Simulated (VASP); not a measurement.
Write the native input for VASP 6.6.1 that does the following.

- Task: relaxation of cell and atoms
- Functional: PBE
- Potentials or basis: VASP PAW PBE potentials, release 64 (Hf_pv, Te, Se)
- Cutoff: 520 eV
- k mesh: 8 × 8 × 4
- Occupations: gaussian, width 0.1 eV
- Spin: no spin polarisation
- Further INCAR settings: ALGO = Normal; EDIFF = 1e-06; IBRION = 2; EDIFFG = -0.01; NSW = 90; ISIF = 3

The structure of HfTeSe5 lies in POSCAR:

```
HfTeSe5
1.0
    4.0920000000      0.0000000000      0.0000000000
    0.0000000000      4.0920000000      0.0000000000
    0.0000000000      0.0000000000     11.3740000000
Hf Te Se
1 1 5
Direct
    0.0000000000      0.0000000000      0.5000000000
    0.5000000000      0.5000000000      0.0000000000
    0.0000000000      0.5000000000      0.3374362600
    0.0000000000      0.5000000000      0.6625637400
    0.5000000000      0.0000000000      0.3374362600
    0.5000000000      0.0000000000      0.6625637400
    0.0000000000      0.0000000000      0.0000000000
```

The cell was built by a generator and needn't be a form met in nature.

One way to write it, as run:

INCAR

```
SYSTEM = HfTeSe5
PREC = Accurate ; ENCUT = 520
EDIFF = 1E-6 ; ISMEAR = 0
SIGMA = 0.1 ; LREAL = .False.
LASPH = .True. ; NELM = 120
ALGO = Normal ; ISIF = 3
LWAVE = .False. ; LCHARG = .False.
GGA = PE ; IBRION = 2
NSW = 90 ; EDIFFG = -0.01
KPAR = 4
```

KPOINTS

```
regular mesh
0
Gamma
  8 8 4
  0 0 0
```

Potentials or basis: VASP PAW PBE potentials, release 64 (Hf_pv, Te, Se).

Run with:

```console
$ cat potpaw_PBE.64/Hf_pv/POTCAR potpaw_PBE.64/Te/POTCAR potpaw_PBE.64/Se/POTCAR > POTCAR
$ mpirun -np 4 vasp_std > vasp.out
```

Results of the run:

| Property | Result |
| --- | --- |
| Relaxed volume | 28.50 Å³/atom |
| Relaxed cell | a = 4.092 Å, b = 4.092 Å, c = 11.914 Å, α = 90.00°, β = 90.00°, γ = 90.00° |
| Space group after relaxing (to 0.05 Å) | P4/mmm (No. 123) |
| Energy gained by relaxing | 1.9 meV/atom |
| Ionic steps | 22 |
| Pressure after relaxing | 0.0 GPa |
| Largest force after relaxing | 0.008 eV/Å |

Caveat: this functional lacks dispersion, which binds the layers, so the pressure and a relaxed spacing across them are unreliable.

Run time: 9.6 min on 4 MPI ranks on Intel(R) Xeon(R) Platinum 8488C (Sapphire Rapids) (shared host), peak memory 0.45 GiB a rank.

Follow-up:

The output of the VASP run above holds a warning:

```
Your highest band is occupied at some k-points! Unless you are
performing a calculation for an insulator or semiconductor, without
unoccupied bands, you have included TOO FEW BANDS!! Please increase
the parameter NBANDS in file INCAR to ensure that the highest band
is unoccupied at all k-points. It is always recommended to include
a few unoccupied bands to accelerate the convergence of
molecular-dynamics runs (even for insulators or semiconductors),
since the presence of unoccupied bands improves wavefunction
prediction and helps to suppress 'band-crossings'.
```

With 27 bands the highest one wasn't always empty. A run without an empty band can't tell whether further states should be occupied, and if they should, its results are off.

So the calculation was run again with this line in the INCAR, and nothing else changed:

```
NBANDS = 38
```

The warning no longer appears.

|  | first run | second run |
| --- | --- | --- |
| relaxed volume per atom (Å³) | 28.50 | 28.62 |
| relaxed length of the first cell vector (Å) | 4.092 | 4.092 |
| relaxed length of the third cell vector (Å) | 11.914 | 11.967 |

Here the values hardly move, which could only be known by checking.

Both runs used VASP 6.6.1, the later one in a build with local bug fixes. The second took 27 min on one core of an Intel Xeon 6975P-C, on a shared host.
